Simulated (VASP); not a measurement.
# BeSi with PBEsol: from relaxation to properties, part 4 of 4

What structure does BeSi take at this level, and what are its properties? The cell is invented: other elements were put on sites of a known structure type. It may not be a known or stable phase.

VASP 6.6.1; PBEsol; plane waves and PAW (Be, Si); invented cell.

Still holding for the runs below: The k-mesh is coarse for a metal.

So far. Step 12 (Volume scan with PBEsol, volume scale 1.02): The run ends at a pressure of -1.89 GPa.

The structure was built from a prototype and need not be the compound's stable phase.

**13. Volume scan with PBEsol, volume scale 1.04**

Contents of INCAR:

```
SYSTEM = BeSi
PREC = Accurate
ENCUT = 400
EDIFF = 1E-06
NELM = 100
ISMEAR = 0
SIGMA = 0.05
LREAL = .FALSE.
ALGO = Normal
GGA = PS
LORBIT = 11
LWAVE = .FALSE.
LCHARG = .FALSE.
ISIF = 2
```

Contents of POSCAR:

```
BeSi
1.0
    2.8610589308      0.0000000000      0.0000000000
    0.0000000000      2.8610589308      0.0000000000
    0.0000000000      0.0000000000      2.8610589308
Be Si
1 1
Direct
    0.5000000000      0.5000000000      0.5000000000
    0.0000000000      0.0000000000      0.0000000000
```

Contents of KPOINTS:

```
Automatic mesh
0
Gamma
9 9 9
0 0 0
```

Potentials, in the order of the species: Be and Si (PBE family, release 64).

Command:

```
$ mpirun -np 1 vasp_std
```

Output:

```text
[... set-up lines as in an earlier step ...]
 entering main loop
       N       E                     dE             d eps       ncg     rms          rms(c)
DAV:   1    -0.202687048567E+01   -0.20269E+01   -0.22745E+03   504   0.543E+02
DAV:   2    -0.869038429386E+01   -0.66635E+01   -0.66247E+01   707   0.620E+01
DAV:   3    -0.881283400947E+01   -0.12245E+00   -0.12244E+00   609   0.768E+00
DAV:   4    -0.881439023200E+01   -0.15562E-02   -0.15562E-02   791   0.597E-01
[...]
DAV:   9    -0.875495348410E+01    0.62945E-04   -0.84265E-04   665   0.143E-01    0.580E-02
DAV:  10    -0.875491689236E+01    0.36592E-04   -0.12667E-04   714   0.597E-02    0.928E-03
DAV:  11    -0.875491703078E+01   -0.13841E-06   -0.14123E-06   574   0.100E-02
   1 F= -.87549170E+01 E0= -.87534244E+01  d E =-.298518E-02
```

Elapsed: 6 s, on 1 MPI rank of AMD EPYC 7R43, shared host; peak memory 0.08 GiB.

From OUTCAR (step 13):

```text
  Total       -0.5272784     -0.5272784     -0.5272784      0.0000000      0.0000000     -0.0000000
  in kB      -36.0719942    -36.0719942    -36.0719942      0.0000000      0.0000000     -0.0000000
  external PRESSURE =     -36.0719942 kB  Pullay stress =       0.0000000 kB

 POSITION                                       TOTAL-FORCE (eV/Angst)
 -----------------------------------------------------------------------------------
      1.43053      1.43053      1.43053         0.000000      0.000000      0.000000
      0.00000      0.00000      0.00000         0.000000      0.000000      0.000000
 -----------------------------------------------------------------------------------
    total drift:                               -0.000000      0.000000     -0.000000

  FREE ENERGIE OF THE ION-ELECTRON SYSTEM (eV)
  ---------------------------------------------------
  free  energy   TOTEN  =        -8.7549170308 eV

  energy  without entropy=       -8.7519318477  energy(sigma->0) =       -8.75342444

[... 1 part as in an earlier step ...]

[... 2 further parts left out ...]
[key lines of the parts left out:]
E-fermi :   8.7300
```

The pressure falls from -1.89 to -3.61 GPa.

The run ends at a pressure of -3.61 GPa.

**14. Volume scan with PBEsol, volume scale 1.06**

A prediction first. A least-squares parabola for the 6 pressures of evenly scaled cells so far, P = 0.01 -97.5 t +129 t² GPa with t = ln(V/V₁) and V₁ the volume at scale 1, gives -5.24 GPa at t = +0.0583.

INCAR is that of step 13.

Contents of POSCAR:

```
BeSi
1.0
    2.8792827275      0.0000000000      0.0000000000
    0.0000000000      2.8792827275      0.0000000000
    0.0000000000      0.0000000000      2.8792827275
Be Si
1 1
Direct
    0.5000000000      0.5000000000      0.5000000000
    0.0000000000      0.0000000000      0.0000000000
```

KPOINTS is that of step 13.

Command:

```
$ mpirun -np 1 vasp_std
```

Output:

```text
[... set-up lines as in an earlier step ...]
 entering main loop
       N       E                     dE             d eps       ncg     rms          rms(c)
DAV:   1    -0.881350095240E+00   -0.88135E+00   -0.22006E+03   490   0.540E+02
DAV:   2    -0.866075673842E+01   -0.77794E+01   -0.74676E+01   707   0.631E+01
DAV:   3    -0.879711247422E+01   -0.13636E+00   -0.12556E+00   644   0.876E+00
DAV:   4    -0.879816074059E+01   -0.10483E-02   -0.10481E-02   721   0.638E-01
[...]
DAV:   9    -0.874276963762E+01    0.28967E-04   -0.14441E-04   679   0.630E-02    0.453E-02
DAV:  10    -0.874276455417E+01    0.50834E-05   -0.18800E-05   700   0.228E-02    0.422E-03
DAV:  11    -0.874276460901E+01   -0.54847E-07   -0.41297E-07   364   0.456E-03
   1 F= -.87427646E+01 E0= -.87411303E+01  d E =-.326871E-02
```

Elapsed: 5.2 s, on 1 MPI rank; peak memory 0.08 GiB.

OUTCAR, selected parts (step 14):

```text
  Total       -0.7483621     -0.7483621     -0.7483621     -0.0000000     -0.0000000      0.0000000
  in kB      -50.2307222    -50.2307222    -50.2307222     -0.0000000     -0.0000000      0.0000000
  external PRESSURE =     -50.2307222 kB  Pullay stress =       0.0000000 kB

 POSITION                                       TOTAL-FORCE (eV/Angst)
 -----------------------------------------------------------------------------------
      1.43964      1.43964      1.43964         0.000000      0.000000      0.000000
      0.00000      0.00000      0.00000         0.000000      0.000000      0.000000
 -----------------------------------------------------------------------------------
    total drift:                               -0.000000      0.000000     -0.000000

  FREE ENERGIE OF THE ION-ELECTRON SYSTEM (eV)
  ---------------------------------------------------
  free  energy   TOTEN  =        -8.7427646090 eV

  energy  without entropy=       -8.7394959009  energy(sigma->0) =       -8.74113025

[... 1 part as in an earlier step ...]

[... 2 further parts left out ...]
[key lines of the parts left out:]
E-fermi :   8.5199
```

The pressure falls from -3.61 to -5.02 GPa. The parabola predicted -5.24 GPa, -0.22 GPa off.

**15. Side by side**

Times are for 1 MPI rank of AMD EPYC 7R43, shared host. Results by setting:

```csv
no.,volume scale,energy above the lowest point (meV/atom),pressure (GPa),time,memory (GiB)
1,0.94,13.5,6.508,3.4 s,0.07
2,0.96,5.89,4.254,5.2 s,0.07
3,0.98,1.46,2.023,4.4 s,0.08
4,1,0,-0.01523,3.8 s,0.08
5,1.02,1.24,-1.885,4.2 s,0.08
6,1.04,5.01,-3.607,6 s,0.08
7,1.06,11.16,-5.023,5.2 s,0.08
```

**16. Fit for PBEsol**

This step: Birch-Murnaghan fit, PBEsol; plane waves and PAW; invented cell (VASP 6.6.1).

This step runs nothing: it gathers the runs above.

This step gave:

```
pressure derivative of the bulk modulus : 2.804
r.m.s. error of the fit                 : 7.79e-6 eV/atom
minimum inside the sampled range        : yes
bulk modulus                            : 96.96 GPa
equilibrium volume of the fit           : 11.27 Å³/atom
```

Energy above the fitted minimum against volume:

```
volume (Å³/atom)  energy above the fitted minimum (eV/atom)
          10.584                                     0.0135
          10.809                                    0.00590
          11.034                                    0.00148
          11.259                                     1.3e-5
          11.485                                    0.00126
          11.710                                    0.00502
          11.935                                     0.0112
```

The fit over cells of fixed shape and fractional positions puts the volume +0.06 % from the relaxed one.

**17. Outcome**

| Item | Value |
| --- | --- |
| relaxed volume | 11.26 Å³/atom |
| relaxed conventional cell a, b, c | 2.824, 2.824, 2.824 Å |
| space group after relaxing, within 0.02 Å | Pm-3m (No. 221) |
| band gap | none, a metal |
| highest zone-centre mode | 329 cm⁻¹ |
| bulk modulus from the fit | 97.0 GPa |
| volume from the fit | 11.3 Å³/atom |

What this shows: With PBEsol, BeSi relaxes to 11.26 Å³/atom in space group Pm-3m (held by the symmetry of the run), comes out as a metal and has a bulk modulus of 97.0 GPa. Bands along the symmetry lines (PBEsol): Of the bands kept, 4 cross the Fermi level on this path. Vibrations at Γ (PBEsol): The highest mode in this list at Γ, 329.4 cm⁻¹, is mostly motion of Be (76 % of the kinetic energy). The k-sampling is coarse for a metal, so the Fermi level, pressures and the shape of the cell carry errors. Modes at Γ alone can't show that the crystal is stable at other wave vectors. No search among competing phases was made. All values are for a static lattice at zero temperature.

[Lines on the potential files, build, host, timing and source positions are cut from VASP's logs without a mark.]

[Logs are printed without paths, hosts, clocks, repeated set-up lines and the standing remarks that a program may print on its own settings, such as how far it seeks lower states.]

[Hosts, paths, dates, database ids (printed as entryN), source tags and the programs' standing remarks are cut or masked in the printed files.]

[A measured line is paired with the nearest computed mode of its activity, which favours agreement.]

[In band tables of VASP the shares of atoms and orbitals are scaled to a sum of 1 inside the atoms' spheres.]
